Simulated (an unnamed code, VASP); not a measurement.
# Cross-check of WS2 (Tungstenite) between VASP and the unnamed code, part 2 of 2

Aim: how closely do two programs agree when they are given the same cell, functional and k mesh? The cell is taken from a series of runs on this material, whose earlier steps may have relaxed, scaled, displaced or heated it; both programs get it as it stands.

VASP 6.6.1 and the unnamed code.

So far: Set-up; the unnamed code: G0W0 gap, PBE, DFT+U.

## (3) VASP: G0W0 gap, PBE, DFT+U

Level of this step: G0W0 on PBE+U, no spin polarisation; plane waves and PAW (W_sv_GW, S_GW) (VASP).

The same cell, functional and mesh now go to VASP, with its own data sets.

Lines of VASP's logs that name or quote its potential files are left out.

The run reads the wave functions of an earlier VASP run, which isn't shown here.

Input file INCAR:

```
SYSTEM = WS2
PREC = Accurate
ENCUT = 340
ISMEAR = 0
SIGMA = 0.01
LREAL = .FALSE.
GGA = PE
NBANDS = 488
LASPH = .TRUE.
LMAXMIX = 4
ALGO = EVGW0
NELMGW = 1
ENCUTGW = 150
NOMEGA = 64
PRECFOCK = Fast
NBANDSGW = 40
LWAVE = .FALSE.
LCHARG = .FALSE.
```

Input file POSCAR:

```
WS2
1.0
    3.1800000000      0.0000000000      0.0000000000
   -1.5900000000      2.7539607840      0.0000000000
    0.0000000000      0.0000000000     12.5000000000
W S
2 4
Direct
    0.3333333333      0.6666666667      0.2500000000
    0.6666666667      0.3333333333      0.7500000000
    0.3333333333      0.6666666667      0.6250000000
    0.6666666667      0.3333333333      0.1250000000
    0.3333333333      0.6666666667      0.8750000000
    0.6666666667      0.3333333333      0.3750000000
```

Input file KPOINTS:

```
Automatic mesh
0
Gamma
6 6 2
0 0 0
```

The projector-augmented-wave data sets are W_sv_GW and S_GW (PBE family, release 64).

The run is started by

```bash
> mpirun -np 8 vasp_std
```

Numbers of over 12 decimals in the logs are rounded to 6 here.

The log of the run:

```text
[banner, memory and clock lines left out]
running    8 mpi-ranks, on    1 nodes
 distrk:  each k-point on    8 cores,    1 groups
 distr:  one band on    1 cores,    8 groups

 POSCAR found type information on POSCAR W S
 POSCAR found :  2 types and       6 ions
|                                                                             |
|           W    W    AA    RRRRR   N    N  II  N    N   GGGG   !!!           |
|           W    W   A  A   R    R  NN   N  II  NN   N  G    G  !!!           |
|           W    W  A    A  R    R  N N  N  II  N N  N  G       !!!           |
|           W WW W  AAAAAA  RRRRR   N  N N  II  N  N N  G  GGG   !            |
|           WW  WW  A    A  R   R   N   NN  II  N   NN  G    G                |
|           W    W  A    A  R    R  N    N  II  N    N   GGGG   !!!           |
|                                                                             |
|     For optimal performance we recommend to set                             |
|       NCORE = 2 up to number-of-cores-per-socket                            |
|     NCORE specifies how many cores store one orbital (NPAR=cpu/NCORE).      |
|     This setting can greatly improve the performance of VASP for DFT.       |
|     The default, NCORE=1 might be grossly inefficient on modern             |
|     multi-core architectures or massively parallel machines. Do your [...]  |
|     Unfortunately you need to use the default for GW and RPA                |
|     calculations (for HF NCORE is supported but not extensively tested      |
|     yet).                                                                   |
|                                                                             |

|                                                                             |
|           W    W    AA    RRRRR   N    N  II  N    N   GGGG   !!!           |
|           W    W   A  A   R    R  NN   N  II  NN   N  G    G  !!!           |
|           W    W  A    A  R    R  N N  N  II  N N  N  G       !!!           |
|           W WW W  AAAAAA  RRRRR   N  N N  II  N  N N  G  GGG   !            |
|           WW  WW  A    A  R   R   N   NN  II  N   NN  G    G                |
|           W    W  A    A  R    R  N    N  II  N    N   GGGG   !!!           |
|                                                                             |
|     The default for ENCUTGWSOFT is different in this version of VASP.       |
|     please manually set ENCUTGWSOFT =150 in the INCAR file.                 |
|                                                                             |

 LDA part: xc-table for (Slater+PW92), standard interpolation
 found WAVECAR, reading the header
 POSCAR, INCAR and KPOINTS ok, starting setup
 FFT: planning ... GRIDC
 FFT: planning ... GRID_SOFT
 FFT: planning ... GRID
 reading WAVECAR
 the WAVECAR file was read successfully
 initial charge from wavefunction

 The Fermi energy was updated, please check that it is located mid-gap
 values below the HOMO (VB) or above the LUMO (CB) will cause erroneous energies
 E-fermi :   8.1012

 calculate exact exchange contribution
 the WAVEDER file was read successfully
|                                                                             |
|           W    W    AA    RRRRR   N    N  II  N    N   GGGG   !!!           |
|           W    W   A  A   R    R  NN   N  II  NN   N  G    G  !!!           |
|           W    W  A    A  R    R  N N  N  II  N N  N  G       !!!           |
|           W WW W  AAAAAA  RRRRR   N  N N  II  N  N N  G  GGG   !            |
|           WW  WW  A    A  R   R   N   NN  II  N   NN  G    G                |
|           W    W  A    A  R    R  N    N  II  N    N   GGGG   !!!           |
|                                                                             |
|     Automatic setting of frequency mesh for GW failed. Frequency mesh       |
|     properly not suitable for determining QP energies. Consider             |
|     increasing number of kpoints.                                           |
|                                                                             |

energies w=
    0.000    0.000    0.822    0.000    1.642    0.000    2.458    0.000
    3.270    0.000    4.074    0.000    4.871    0.000    5.658    0.000
    6.436    0.000    7.203    0.000    7.960    0.000    8.707    0.000
    9.444    0.000   10.170    0.000   10.888    0.000   11.597    0.000
   12.299    0.000   12.994    0.000   13.684    0.000   14.370    0.000
   15.053    0.000   15.734    0.000   16.416    0.000   17.099    0.000
   17.785    0.000   18.476    0.000   19.173    0.000   19.879    0.000
   20.596    0.000   21.326    0.000   22.071    0.000   22.834    0.000
   23.618    0.000   24.426    0.000   25.261    0.000   26.128    0.000
   27.031    0.000   27.974    0.000   28.964    0.000   30.006    0.000
   31.109    0.000   32.280    0.000   33.531    0.000   34.872    0.000
   36.317    0.000   37.884    0.000   39.591    0.000   41.464    0.000
   43.531    0.000   45.828    0.000   48.403    0.000   51.312    0.000
   54.630    0.000   58.454    0.000   62.914    0.000   68.185    0.000
   74.515    0.000   82.259    0.000   91.945    0.000  104.404    0.000
  121.008    0.000  144.206    0.000  178.840    0.000  236.005    0.000
 responsefunction array rank=     480
 LDA part: xc-table for (Slater+PW92), standard interpolation

 allocating   8 responsefunctions rank=   480
 shmem allocating  64 responsefunctions rank=   480
 response function shared by NCSHMEM nodes    1
 Doing            8  frequencies on each core in blocks of           64
NQ=   1    0.0000    0.0000    0.0000,
|.........|.........|.........|.........|.........|.........|.........|.........
 performed       2276000 updates of chi_q(r,r)
 total number of BLAS operations       3903.72 Gflops
NQ=   2    0.1667    0.0000    0.0000,
|.........|.........|.........|.........|.........|.........|.........|.........
 performed       6348000 updates of chi_q(r,r)
 total number of BLAS operations      10412.91 Gflops
NQ=   3    0.3333    0.0000    0.0000,
|.........|.........|.........|.........|.........|.........|.........|.........
 performed      10420000 updates of chi_q(r,r)
 total number of BLAS operations      17306.21 Gflops
NQ=   4    0.5000    0.0000    0.0000,
|.........|.........|.........|.........|.........|.........|.........|.........
 performed      13477000 updates of chi_q(r,r)
 total number of BLAS operations      22258.69 Gflops
NQ=   5    0.1667    0.1667    0.0000,
|.........|.........|.........|.........|.........|.........|.........|.........
 performed      17549000 updates of chi_q(r,r)
 total number of BLAS operations      28826.25 Gflops
NQ=   6    0.3333    0.1667    0.0000,
|.........|.........|.........|.........|.........|.........|.........|.........
 performed      22089000 updates of chi_q(r,r)
 total number of BLAS operations      36445.90 Gflops
NQ=   7    0.3333    0.3333    0.0000,
|.........|.........|.........|.........|.........|.........|.........|.........
 performed      24755000 updates of chi_q(r,r)
 total number of BLAS operations      41299.89 Gflops
NQ=   8    0.0000    0.0000    0.5000,
|.........|.........|.........|.........|.........|.........|.........|.........
 performed      27031000 updates of chi_q(r,r)
 total number of BLAS operations      45288.38 Gflops
NQ=   9    0.1667    0.0000    0.5000,
|.........|.........|.........|.........|.........|.........|.........|.........
 performed      31103000 updates of chi_q(r,r)
 total number of BLAS operations      51826.72 Gflops
NQ=  10    0.3333    0.0000    0.5000,
|.........|.........|.........|.........|.........|.........|.........|.........
 performed      35175000 updates of chi_q(r,r)
 total number of BLAS operations      58780.09 Gflops
NQ=  11    0.5000    0.0000    0.5000,
|.........|.........|.........|.........|.........|.........|.........|.........
 performed      38232000 updates of chi_q(r,r)
 total number of BLAS operations      63776.69 Gflops
NQ=  12    0.1667    0.1667    0.5000,
|.........|.........|.........|.........|.........|.........|.........|.........
 performed      42304000 updates of chi_q(r,r)
 total number of BLAS operations      70141.07 Gflops
NQ=  13    0.3333    0.1667    0.5000,
|.........|.........|.........|.........|.........|.........|.........|.........
 performed      46844000 updates of chi_q(r,r)
 total number of BLAS operations      77961.67 Gflops
NQ=  14    0.3333    0.3333    0.5000,
|.........|.........|.........|.........|.........|.........|.........|.........
 performed      49510000 updates of chi_q(r,r)
 total number of BLAS operations      82397.67 Gflops
 resolving degeneracies of screened two electron integrals

 calculate QP shifts <psi_nk| G(iteration)W_0 |psi_nk>: iteration 1
 entering main loop
```

Parts of OUTCAR (step 3):

```text
ion  position               nearest neighbor table
   1  0.333  0.667  0.250-   4 2.41   6 2.41   4 2.41   6 2.41   4 2.41   6 2.41
   2  0.667  0.333  0.750-   3 2.41   5 2.41   3 2.41   5 2.41   3 2.41   5 2.41
   3  0.333  0.667  0.625-   2 2.41   2 2.41   2 2.41
   4  0.667  0.333  0.125-   1 2.41   1 2.41   1 2.41
   5  0.333  0.667  0.875-   2 2.41   2 2.41   2 2.41
   6  0.667  0.333  0.375-   1 2.41   1 2.41   1 2.41

  LATTYP: Found a hexagonal cell.
 ALAT       =     3.1800000000
 C/A-ratio  =     3.9308176101

 Subroutine GETGRP returns: Found 24 space group operations
 (whereof 12 operations were pure point group operations)

The static configuration has the point symmetry D_3d.
 The point group associated with its full space group is D_6h.

 Found     14 irreducible k-points:

   k-points           NKPTS =     14   k-points in BZ     NKDIM =     72   number of bands    NBANDS=    488

   dimension x,y,z NGX =    20 NGY =   20 NGZ =   80
   dimension x,y,z NGXF=    40 NGYF=   40 NGZF=  160

   ENCUT  =  340.0 eV  24.99 Ry    5.00 a.u.   4.78  4.78 18.79*2*pi/ulx,y,z

   NELECT =      52.0000    total number of electrons

  energy-cutoff  :      340.00
  volume of cell :      109.47
      direct lattice vectors                 reciprocal lattice vectors
     3.180000000  0.000000000  0.000000000     0.314465409  0.181556688  0.000000000
    -1.590000000  2.753960784  0.000000000     0.000000000  0.363113377  0.000000000
     0.000000000  0.000000000 12.500000000     0.000000000  0.000000000  0.080000000

 k-points in reciprocal lattice and weights: Automatic mesh
   0.00000000  0.00000000  0.00000000       0.014
   0.16666667  0.00000000  0.00000000       0.083
   0.33333333  0.00000000  0.00000000       0.083
   0.50000000  0.00000000  0.00000000       0.042
   0.16666667  0.16666667  0.00000000       0.083
   0.33333333  0.16666667  0.00000000       0.167
   0.33333333  0.33333333  0.00000000       0.028
   0.00000000  0.00000000  0.50000000       0.014
   0.16666667  0.00000000  0.50000000       0.083
[...]
0.33333333  0.16666667  0.50000000       0.167
   0.33333333  0.33333333  0.50000000       0.028

 E-fermi :   8.1012

 QP shifts <psi_nk| G(iteration)W_0 |psi_nk>: iteration 1
 for sc-GW calculations column KS-energies equals QP-energies in previous step
 and V_xc(KS)=  KS-energies - (<T + V_ion + V_H > + <T+V_H+V_ion>^1  + <V_x>^1)
 k-point   1 :       0.0000    0.0000    0.0000
  band No.  KS-energies  QP-energies   sigma(KS)   V_xc(KS)     V^pw_x(r,r')   Z            occupation Imag(sigma)
    ...
     23       5.3319       4.7756     -15.7183     -14.9890     -17.1307       0.7627       2.0000       0.2020
     24       5.9553       5.3465     -14.4950     -13.6976     -16.3278       0.7634       2.0000       0.2246
     25       6.4849       6.0061     -14.4706     -13.8457     -15.2358       0.7662       2.0000       0.1593
     26       7.5757       7.1882     -15.5230     -15.0158     -15.8507       0.7639       2.0000       0.1022
     27       9.8384      10.1278     -14.3970     -14.7742     -10.2501       0.7672       0.0000      -0.2535
     28       9.8384      10.1278     -14.3970     -14.7742     -10.2501       0.7672       0.0000      -0.2535
     29       9.8436      10.1319     -14.3297     -14.7053     -10.1735       0.7675       0.0000      -0.2540
     30       9.8436      10.1319     -14.3297     -14.7053     -10.1735       0.7675       0.0000      -0.2540
    ...

 k-point   2 :       0.1667    0.0000    0.0000
  band No.  KS-energies  QP-energies   sigma(KS)   V_xc(KS)     V^pw_x(r,r')   Z            occupation Imag(sigma)
    ...
     23       5.2207       4.6004     -14.3877     -13.5747     -16.2755       0.7629       2.0000       0.2393
     24       6.0406       5.4523     -14.5282     -13.7569     -16.3292       0.7627       2.0000       0.2178
     25       6.4029       5.9331     -14.8466     -14.2317     -15.7205       0.7639       2.0000       0.1673
     26       6.7674       6.3345     -15.1522     -14.5858     -15.8580       0.7643       2.0000       0.1442
     27       9.1466       9.3108     -13.8046     -14.0181      -9.9605       0.7689       0.0000      -0.2310
     28       9.5734       9.7903     -14.4702     -14.7547     -10.5666       0.7622       0.0000      -0.2504
     29       9.7105       9.9716     -14.2927     -14.6300     -10.0287       0.7741       0.0000      -0.2539
     30       9.7641       9.9963     -14.6622     -14.9675     -10.6393       0.7604       0.0000      -0.2665
    ...

 k-point   3 :       0.3333    0.0000    0.0000
  band No.  KS-energies  QP-energies   sigma(KS)   V_xc(KS)     V^pw_x(r,r')   Z            occupation Imag(sigma)
    ...
     23       5.2898       4.6548     -14.5648     -13.7242     -16.6267       0.7554       2.0000       0.2604
     24       5.3109       4.7400     -15.0778     -14.3291     -16.8837       0.7625       2.0000       0.2318
     25       5.5919       5.0798     -14.3853     -13.7170     -15.5907       0.7662       2.0000       0.2130
     26       5.8344       5.3374     -14.6988     -14.0498     -15.8580       0.7659       2.0000       0.2004
     27       9.2661       9.4240     -14.1352     -14.3408     -10.0808       0.7682       0.0000      -0.2517
     28       9.4738       9.6784     -15.2661     -15.5353     -11.0753       0.7599       0.0000      -0.2680
     29       9.6070       9.8198     -15.3953     -15.6758     -11.1485       0.7585       0.0000      -0.2774
     30       9.9759      10.1980     -14.8479     -15.1398     -10.5451       0.7607       0.0000      -0.2986
    ...

 k-point   4 :       0.5000    0.0000    0.0000
  band No.  KS-energies  QP-energies   sigma(KS)   V_xc(KS)     V^pw_x(r,r')   Z            occupation Imag(sigma)
    ...
     23       5.5105       4.9351     -14.6537     -13.9004     -16.4809       0.7638       2.0000       0.2251
     24       5.6698       5.1074     -14.8053     -14.0698     -16.5686       0.7647       2.0000       0.2166
     25       5.8580       5.3035     -13.9517     -13.2341     -15.2537       0.7728       2.0000       0.1985
     26       6.0298       5.5093     -14.3662     -13.6900     -15.5649       0.7698       2.0000       0.1896
     27       9.8333      10.0481     -16.2252     -16.5101     -11.6460       0.7540       0.0000      -0.3126
     28       9.8704      10.0864     -16.2447     -16.5315     -11.6430       0.7531       0.0000      -0.3163
     29      10.1545      10.3560     -15.2385     -15.5045     -10.6506       0.7577       0.0000      -0.3343
     30      10.3648      10.5891     -15.9462     -16.2439     -11.2009       0.7535       0.0000      -0.3595
    ...

[... 4 further parts left out ...]
```

## (4) Comparison

Known differences besides the potentials themselves: U acts on the PAW sphere in VASP and on atomic orbitals in the unnamed code, so only states and trends compare; fixed occupations in the unnamed code, narrow Gaussian smearing in VASP; the cutoff is 420 eV in the unnamed code and 340 eV in VASP; the unnamed code integrates over frequency by contour deformation, VASP on a grid of NOMEGA points; the unnamed code's G0W0 levels solve the quasiparticle equation, VASP's are linearised. Total energies have different zeros and are not compared.

The two programs side by side:

| quantity | unnamed code | VASP | difference |
| --- | --- | --- | --- |
| G0W0 gap on the mesh (eV) | 1.45 | 1.56 | -0.11 |
| Kohn-Sham gap under it (eV) | 1.10 | 1.05 | +0.05 |

VASP's log warns that its frequency grid doesn't suit quasiparticle energies on this mesh.

## (5) What came out

```
difference in G0W0 gap on the mesh (G0W0 gap, PBE, DFT+U) : -0.11 eV
```

The difference in G0W0 gap on the mesh is -0.11 eV (G0W0 gap, PBE, DFT+U). How closely two codes agree says nothing of how well the functional describes the real material.

## Rerun on a finer frequency grid

The log of VASP's run of step 3 holds a warning that should have been acted on:

```text
 -----------------------------------------------------------------------------
|                                                                             |
|           W    W    AA    RRRRR   N    N  II  N    N   GGGG   !!!           |
|           W    W   A  A   R    R  NN   N  II  NN   N  G    G  !!!           |
|           W    W  A    A  R    R  N N  N  II  N N  N  G       !!!           |
|           W WW W  AAAAAA  RRRRR   N  N N  II  N  N N  G  GGG   !            |
|           WW  WW  A    A  R   R   N   NN  II  N   NN  G    G                |
|           W    W  A    A  R    R  N    N  II  N    N   GGGG   !!!           |
|                                                                             |
|     Automatic setting of frequency mesh for GW failed. Frequency mesh       |
|     properly not suitable for determining QP energies. Consider             |
|     increasing number of kpoints.                                           |
|                                                                             |
 -----------------------------------------------------------------------------
```

NOMEGA = 64 has to cover frequencies up to 236 eV, and near 10 eV its points are 0.73 eV apart. Its first step, 0.82 eV, is too large beside a starting gap of 1.05 eV. The warning suggests more k points, but the grid itself can be refined on the same mesh. Unless CSHIFT is set, fewer frequencies also mean a wider broadening of the response, and a wide broadening shifts the quasiparticle levels.

The rerun takes more frequencies, sets the end of the grid's dense part (OMEGAMAX), and fixes CSHIFT so that grid and broadening can be tested one at a time. After a fresh ground state and empty bands, the GW step runs with these changes:

```diff
-NOMEGA = 64
+NOMEGA = 384
+MAXMEM = 1400
+OMEGAMAX = 30
+CSHIFT = 0.2
```

MAXMEM only caps each rank's memory. Started by `mpirun -np 8 vasp_std`, it gives these band edges in OUTCAR:

```text
 k-point   1 :       0.0000    0.0000    0.0000
  band No.  KS-energies  QP-energies   sigma(KS)   V_xc(KS)     V^pw_x(r,r')   Z            occupation Imag(sigma)
    ...
     26       7.5757       7.2143     -15.4937     -15.0158     -15.8507       0.7562       2.0000       0.0035
    ...
 k-point   5 :       0.1667    0.1667    0.0000
  band No.  KS-energies  QP-energies   sigma(KS)   V_xc(KS)     V^pw_x(r,r')   Z            occupation Imag(sigma)
    ...
     27       8.6267       8.6715     -13.6086     -13.6671      -9.8454       0.7662       0.0000      -0.0437
```

The series that tests it:

| run | NOMEGA | OMEGAMAX (eV) | CSHIFT (eV) | spacing near 10 eV (eV) | grid warning | gap (eV) |
| --- | --- | --- | --- | --- | --- | --- |
| first run | 64 | default | default | 0.73 | yes | 1.561 |
| the same again | 64 | default | default | 0.73 | yes | 1.561 |
| test | 192 | 30 | 0.4 | 0.30 | no | 1.469 |
| test | 192 | 30 | 0.2 | 0.30 | no | 1.457 |
| rerun | 384 | 30 | 0.2 | 0.15 | no | 1.457 |

Doubling the grid from 192 to 384 points moves the gap by under 1 meV, and the warning is gone. Halving the broadening from 0.4 to 0.2 eV moves it by 12 meV. That leaves about 0.02 eV of doubt from the frequency integration. The first run was on 8 MPI ranks of AMD EPYC 9R45 (Zen 5), shared host. The new runs used another build of VASP 6.6.1, on 8 MPI ranks of AMD EPYC (Zen 4) in a virtual machine, shared host.

The quasiparticle gap on this mesh is 1.46 eV, not 1.56 eV: the first grid put it 0.10 eV (7 %) too high. The GW correction to the starting gap is +0.41 eV in place of +0.51 eV. The smallest direct gap goes from 2.29 to 2.19 eV. Anything else that rests on VASP's first quasiparticle levels still carries the first grid's error. Convergence in the bands, the response cutoff and the k mesh is a separate matter, which this test doesn't settle.

Beside the unnamed code, whose run is unchanged:

| quantity (eV) | unnamed code | VASP, first | VASP, rerun | difference, first | difference, rerun |
| --- | --- | --- | --- | --- | --- |
| G0W0 gap | 1.45 | 1.56 | 1.46 | -0.11 | 0.00 |

The two programs' G0W0 gaps were 0.11 eV apart, and now agree to 0.01 eV. Most of the first difference came from VASP's frequency grid.

[Lines on the potential files, build, host, timing and source positions are cut from VASP's logs without a mark.]

[Logs are printed without paths, hosts, clocks, repeated set-up lines and the standing remarks that a program may print on its own settings, such as how far it seeks lower states.]

[Hosts, paths, dates, database ids (printed as entryN), source tags and the programs' standing remarks are cut or masked in the printed files.]
